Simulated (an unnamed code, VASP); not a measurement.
# SiGe in two plane-wave programs, part 2 of 2

Aim: how closely do two programs agree when they are given the same cell, functional and k mesh? The cell is taken from a series of runs on this material, whose earlier steps may have relaxed, scaled, displaced or heated it; both programs get it as it stands.

VASP 6.6.1 and the unnamed code.

So far: Starting point; VASP: zone-centre phonons, PBE.

## 3. The unnamed code: zone-centre phonons, PBE

Level of this step: the unnamed code beside VASP: Kohn-Sham DFT, plane waves, PBE (unnamed code).

The unnamed code runs on its PAW soft_1 files.

The same cell, functional, mesh and smearing now go to the unnamed code, which takes its cutoff from its data sets.

input.yaml

```yaml
crystal:
  lattice:
    - [3.9806751155, 0.0, 0.0]
    - [-1.9903375578, 3.4473657743, 0.0]
    - [0.0, 0.0, 24.9]
  atoms:
    - { symbol: Si, position: [0.3333333333, 0.6666666667, 0.4128819343] }
    - { symbol: Ge, position: [0.6666666667, 0.3333333333, 0.3903309171] }
  periodic: [true, true, false]
kpoints:
  mp_grid: { grid: [12, 12, 1] }
hamiltonian:
  xc: pbe
  pseudopotentials: { kind: paw, paw: { folder: soft_1 } }
scf:
  occupations: { method: methfessel_paxton, width: 0.2 }
output:
  eigenvalues: true
phonons:
  method: dfpt
```

Launch:

```sh
> dft run input.yaml --threads 4 --pin off --max-ram 16384MiB --backend cpu --events-out ev --progress --plain --runs-dir out
```

Numbers of over 12 decimals in the logs are rounded to 6 here.

The log of the run:

```text
Engine: dft, x86_64-unknown-linux-gnu
Pseudopotentials: kind: paw
Pseudopotential: Si, paw, valence charge 4, recommended cutoff 420 eV (normal), soft_1/Si.paw
Pseudopotential: Ge, paw, valence charge 14, recommended cutoff 420 eV (normal), soft_1/Ge.paw
Functional definition: PBE
  parameter kappa = 0.804
  parameter beta = 0.066725
  exchange = pbe_x(kappa = kappa, mu = beta*pi^2/3)
  correlation = pbe_c(beta = beta)
Crystal: 2 atoms, lattice volume = 341.699 Å³
Basis set: ecut = 420 eV, 6731 PW (Γ), exchange–correlation on 54×54×360 points (8 copies of the dense FFT grid, shifted against one another)
Bands: 13, of which v1, the nominal top of the filled ones, is band 9 counted from 1 (8 counted from 0)
Symmetry: 6 space group operations
k-points: 43 of 144 (irreducible under 2 space group operations, time reversal used)
Non-local potential: Si, projectors of the file, l = 0: 2, l = 1: 2, l = 2: 1
Non-local potential: Ge, projectors of the file, l = 0: 2, l = 1: 2, l = 2: 3, l = 3: 1
PAW form: soft (Blöchl's): semilocal exchange-correlation on the pseudo side does not see the compensation charge
PAW one-centre angular grid: Si, 110 points (default); XC on 64 Gauss nodes
PAW one-centre angular grid: Ge, 590 points (default); XC on 64 Gauss nodes
Initial density: superposition of atomic densities (neutral atoms: chi_scale 0, normalization atom)
Initial wavefunctions: pseudopotential atomic-orbital guess
Functional: x = pbe(κ = 0.804, μ = 0.219515), c = pbe(β = 0.066725)
SCF iter   1: F=—  HF=-4929.789141 eV  |F-HF|=—  |Δ(HF+E_count)|=         —  Δρ=1.32e-2  dr2=6.36e-1  ethr=3.10e-3  ⟨swp⟩=9.3  Hψ=4900  notcnv=0
preconditioner: auto → LDOS  [metal: Δε(μ)=0.041 eV  Ē_g=8.708 eV  σ=0.200 eV  W_gap=0.17  n_scr=12 (ndim 8)  ℏωp=5.7 eV  f_vac=0.775  D(μ)=0.22/eV (n_scr^D=2)  β→1.0]
SCF iter   2: F=—  HF=-4929.652552 eV  |F-HF|=—  |Δ(HF+E_count)|=   1.37e-1  S|Δr|=    0.00e0  Δρ=3.51e-3  dr2=1.06e-1  ethr=3.10e-3  ⟨swp⟩=3.1  Hψ=1377  notcnv=0
SCF iter   3: F=—  HF=-4929.629438 eV  |F-HF|=—  |Δ(HF+E_count)|=   2.31e-2  S|Δr|=    0.00e0  Δρ=1.74e-3  dr2=4.99e-2  ethr=5.87e-4  ⟨swp⟩=2.9  Hψ=1287  notcnv=0
SCF iter   4: F=—  HF=-4929.621272 eV  |F-HF|=—  |Δ(HF+E_count)|=   8.17e-3  S|Δr|=    0.00e0  Δρ=3.27e-4  dr2=9.53e-4  ethr=2.77e-4  ⟨swp⟩=1.8  Hψ=874  notcnv=0
SCF iter   5: F=—  HF=-4929.621012 eV  |F-HF|=—  |Δ(HF+E_count)|=   2.60e-4  S|Δr|=    0.00e0  Δρ=8.28e-5  dr2=2.90e-5  ethr=5.29e-6  ⟨swp⟩=3.0  Hψ=838  notcnv=0
SCF iter   6: F=—  HF=-4929.621014 eV  |F-HF|=—  |Δ(HF+E_count)|=   2.48e-6  S|Δr|=    0.00e0  Δρ=2.50e-5  dr2=3.16e-6  ethr=1.61e-7  ⟨swp⟩=2.8  Hψ=1067  notcnv=0
SCF iter   7: F=—  HF=-4929.621014 eV  |F-HF|=—  |Δ(HF+E_count)|=   4.70e-7  S|Δr|=    0.00e0  Δρ=8.52e-6  dr2=2.28e-7  ethr=1.76e-8  ⟨swp⟩=3.0  Hψ=1162  notcnv=0
SCF iter   8: F=—  HF=-4929.621018 eV  |F-HF|=—  |Δ(HF+E_count)|=   4.44e-6  S|Δr|=    0.00e0  Δρ=1.58e-6  dr2=8.78e-9  ethr=1.27e-9  ⟨swp⟩=3.0  Hψ=1164  notcnv=0
SCF iter   9: F=—  HF=-4929.621018 eV  |F-HF|=—  |Δ(HF+E_count)|=   2.51e-8  S|Δr|=    0.00e0  Δρ=3.70e-7  dr2=4.45e-10  ethr=4.88e-11  ⟨swp⟩=2.9  Hψ=1128  notcnv=0
SCF iter  10: F=—  HF=-4929.621018 eV  |F-HF|=—  |Δ(HF+E_count)|=   6.40e-9  S|Δr|=    0.00e0  Δρ=1.17e-7  dr2=4.83e-11  ethr=2.47e-12  ⟨swp⟩=3.3  Hψ=1104  notcnv=0
SCF iter  11: F=-4929.621018 eV  HF=-4929.621018 eV  |F-HF|=8.09e-11  |Δ(HF+E_count)|=   1.19e-9  S|Δr|=    0.00e0  Δρ=1.15e-8  dr2=9.13e-13  ethr=1.00e-12  ⟨swp⟩=13.2  Hψ=4158  notcnv=0
SCF 1 converged in 11 iterations: F = -4929.621018 eV  dr2 = 9.13e-13
  greatest PAW one-centre occupation: 0.998 electrons in one spin orbital (limit 2), on the Ge atom at site 1 (counted from 0), in its partial waves of l = 2
DFPT response loops at Γ: preconditioner auto → none (partly filled bands, converged f_vac=0.790); β = 0.50; Broyden in place of MSR1
SCF converged after 11 iterations
Stability not checked: this state was not tested for a lower state beside it, because cold or Methfessel-Paxton smearing, or corrected tetrahedra, fill the levels in a way that the test cannot read (fill_not_monotonic; see scf.lower_state_search)
Free energy (F): -4929.621018 eV
Harris-Foulkes:  -4929.621018 eV  (|F-HF|=8.09e-11)
Internal energy: -4929.619610 eV  (E = F + TS)
E sigma→0 (E₀):  -4929.620666 eV
Entropy (-TS):   -0.001408 eV (-0.704 meV/atom)
Fermi energy:    -4.544688 eV
Step filling:    the computed levels leave a gap of 0.0006 eV = 0.0 smearing widths at the electron count; against every level under it full and every level over it empty, smearing changes F+E_penalty+E_count by -1.548 meV and its σ→0 estimate by -1.196 meV
--- Per-component energies (eV) ---
  E_band       = -365.577457
  E_kinetic    = 129.840197
  E_local      = -14315.693506  (includes V_loc(G=0)·N_el)
  E_nonlocal   = 239.438739
  E_hartree    = 6990.791389
  E_xc         = -126.056767
  E_vxc        = -109.920240  (∫ρ·V_xc dr)
  E_paw        = -2523.456024  (= ΣΔE_a)
  E_vpaw       = -290.825477  (= ΣTr[D̂ρ^β])
  E_aug_tail   = 0.000058  (compensation charges beyond the density's cutoff)
  E_ewald      = 4675.516303
  E_smearing   = -0.001408  (= −TS)
  E_closure    = -0.000000  (closes the sum)
  Σ components = -4929.621018   (vs F -4929.621018, Δ=0.00e0)
--- Band table (eV; the first three rows and the last of 43) ---
  k-point 0: bands = [... 5 lower, -15.7232, -7.7419, -5.4782, -5.4782, -3.7137, -2.0593, -1.1777, -1.1777]
  k-point 1: bands = [... 5 lower, -15.6470, -7.7459, -6.2166, -5.6268, -3.0350, -2.0180, -1.2021, -0.8866]
  k-point 2: bands = [... 5 lower, -15.4202, -8.1315, -6.9243, -5.9692, -2.6180, -1.9550, -0.6571, -0.1288]
  k-point 42: bands = [... 5 lower, -13.8282, -11.2818, -8.1302, -5.6026, -3.4773, -0.1761, 0.1715, 0.4526]
--- Phonons (Γ-DFPT): 4 representative perturbations + reference, on 43 of 144 k-points (Σ response iterations 15) ---
  k mesh reduced under 2 symmetry operations, with k and −k counted as one. Each operation leaves every solved perturbation unchanged. A smaller set is not used because it would not reduce the number of displacements times k-points to solve
  ASR residual: 1.051e-5 → 0.000e0 eV/Å²; symmetrization residual: 4.547e-6 eV/Å²
  ASR residual per site (eV/Å²): 1.05e-5 9.90e-6
  Γ frequencies (cm⁻¹): 0.00 0.00 0.00 188.99 404.56 404.56
  non-analytic LO–TO correction: not included (Born effective charges unavailable; polar crystals: no LO–TO splitting at Γ)
```

Elapsed: 16 s, on 4 threads of Intel Xeon 6975P-C (Granite Rapids), shared host; peak memory 1.2 GiB.

Reading the cycles: dr2 is the Hartree energy of the density residual (eV), the measure of convergence; HF is the Harris–Foulkes estimate of the energy, which meets the free energy F at convergence.

## 4. Comparison

Known differences besides the potentials themselves: the unnamed code cuts the interaction across the vacuum, VASP repeats the sheet with a dipole correction (LDIPOL); the cutoff is 420 eV in the unnamed code and 500 eV in VASP. Total energies have different zeros and are not compared.

Both answers:

```csv
quantity,unnamed code,VASP,difference
frequency 1 of the sorted lists (cm⁻¹),0.0,-69.7,+69.7
```

That frequency is where the two lists differ most. Here are all the zone-centre modes by rising frequency (cm⁻¹; imaginary ones negative). Three are rigid translations and should lie at zero:

```csv
program,modes
unnamed code,"0.0, 0.0, 0.0, 189.0, 404.6, 404.6"
VASP,"-69.7, -0.3, -0.3, 210.8, 413.1, 413.1"
```

Not compared: the zone-centre modes one by one (VASP has an acoustic mode far from zero). Where the cell holds vacuum, a pressure given here is an average over it and none of the material.

## 5. Results

* difference in frequency 1 of the sorted lists (zone-centre phonons, PBE): 70 cm⁻¹

The difference in frequency 1 of the sorted lists is 70 cm⁻¹ (zone-centre phonons, PBE). What causes the difference of the zone-centre phonons, PBE pair stays open here. How closely two codes agree says nothing of how well the functional describes the real material.

## Going back: the dipole correction in a response run

The run discussed here is from an earlier part, so its input isn't shown above.

The input of VASP's phonon run of SiGe at PBE combines linear response (IBRION = 8) with the dipole correction (LDIPOL). VASP doesn't warn of that, but in this version the combination can spoil the modes that move atoms along the normal. The modes show it: a free slab can be moved in any direction at no cost, so three of them must be zero, yet only two lie within 10 cm⁻¹ of zero.

The rerun leaves the dipole correction out. Changes to INCAR:

```diff
-LDIPOL = .TRUE.
-IDIPOL = 3
-DIPOL = 0.5 0.5 0.402
-LVHAR = .TRUE.
-KPAR = 2
+KPAR = 4
```

KPAR shares the k points among the ranks. Before and after:

| run | LDIPOL |
| --- | --- |
| first run | on |
| rerun | off |
| finite displacements | on |

The modes in cm⁻¹, with imaginary ones negative and each column sorted, so that a row need not be the same vibration throughout:

| no. | first run | rerun | finite displacements | unnamed code, unchanged |
| --- | --- | --- | --- | --- |
| 1 | -69.7 | -0.5 | -0.7 | 0.0 |
| 2 | -0.3 | -0.3 | -0.5 | 0.0 |
| 3 | -0.3 | -0.3 | -0.5 | 0.0 |
| 4 | 210.8 | 189.4 | 189.5 | 189.0 |
| 5 | 413.1 | 413.0 | 404.0 | 404.6 |
| 6 | 413.1 | 413.0 | 404.0 | 404.6 |

Finite displacements (IBRION = 6) are an independent check, and do work with the dipole correction. Row by row, the rerun and that check differ most at no. 5 (413.0 against 404.0 cm⁻¹) and no. 6 (413.0 against 404.0 cm⁻¹). Where the two methods differ, the frequency stays in doubt. The first run was on 2 MPI ranks of Intel Xeon Platinum 8375C at 2.90GHz (Ice Lake), shared host. The new runs used another build of VASP 6.6.1, on 4 MPI ranks of AMD EPYC (Zen 4) in a virtual machine, shared host.

Row by row, the first run and the rerun differ most at no. 1 (-69.7 against -0.5 cm⁻¹) and no. 4 (210.8 against 189.4 cm⁻¹). Row by row, the rerun and the unnamed code differ most at no. 5 (413.0 against 404.6 cm⁻¹) and no. 6 (413.0 against 404.6 cm⁻¹). The new values replace the first ones. The other numbers above are still those of the first settings.

[Lines on the potential files, build, host, timing and source positions are cut from VASP's logs without a mark.]

[Logs are printed without paths, hosts, clocks, repeated set-up lines and the standing remarks that a program may print on its own settings, such as how far it seeks lower states.]

[Hosts, paths, dates, database ids (printed as entryN), source tags and the programs' standing remarks are cut or masked in the printed files.]

[VASP runs that did not converge can be left out without a line of their own.]
